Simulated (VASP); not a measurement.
Crystal: MgO.

```xyz
2
Lattice="2.0380 2.0380 0.0000 -2.0380 2.0380 0.0000 0.0000 2.0380 2.1052" Properties=species:S:1:pos:R:3 pbc="T T T"
Mg    0.0000    0.0000    0.0000
O     0.0000    2.0380    0.0000
```

This cell differs from its parent crystal: in-plane strain -0.02, then relaxed in part.

Base run:

```yaml
Program: VASP 6.6.1
Functional: LDA
Potentials_or_basis: VASP PAW LDA potentials, release 64 (Mg, O)
Cutoff: 520 eV
k_mesh: 10 × 10 × 10
Occupations: gaussian, width 0.01 eV
Spin: no spin polarisation
```

Its results: band gap on the k mesh 5.28 eV, direct; pressure 3.9 GPa.

Task: The run is repeated on the same cell with these changes: potentials or basis from VASP PAW LDA potentials, release 64 (Mg, O) to VASP PAW LDA potentials, release 64 (Mg_sv, O); cutoff from 520 eV to 600 eV; further incar settings from ALGO = Normal; EDIFF = 1e-07; NBANDS = 11 to ALGO = Normal; EDIFF = 1e-06; NBANDS = 15; valence electrons from 8 to 16. What comes out?

Result: Band gap on the k mesh 5.30 eV, direct; pressure 6.0 GPa.

Caveats: the cutoff is under 1.25 times the usual one of these potentials, so pressure, stress and relaxed cells hold a basis-set (Pulay) error (some runs).


Refining the calculation:

There is a fault in the input of one of the VASP runs behind these results (MgO, LDA, 10×10×10 mesh, Mg_sv). ENCUT = 600 eV leaves little margin over the default cutoff (ENMAX) of the Mg_sv potential. An incomplete basis shows most in the stress, where it acts as a false pressure (Pulay stress), and so also in a relaxed cell. The usual choice for stresses is about 1.3 times the largest ENMAX.

The run was repeated with this line in the INCAR, all else as before:

```
ENCUT = 650
```

|  | first run | second run |
| --- | --- | --- |
| pressure (GPa) | 6.05 | 5.65 |
| gap on the k mesh (eV) | 5.30 | 5.30 |

With the change the pressure falls by 0.40 GPa. As far as this setting goes, the second run's values are the better ones. The other settings and the input cell are as before, and weren't tested.

Both runs used VASP 6.6.1, the later one in a build with local bug fixes that don't change this comparison. The second took 8.3 s on one core of an Intel Xeon 6975P-C, on a shared host.

Command line of the runs: `mpirun -np 1 vasp_std > vasp.out`
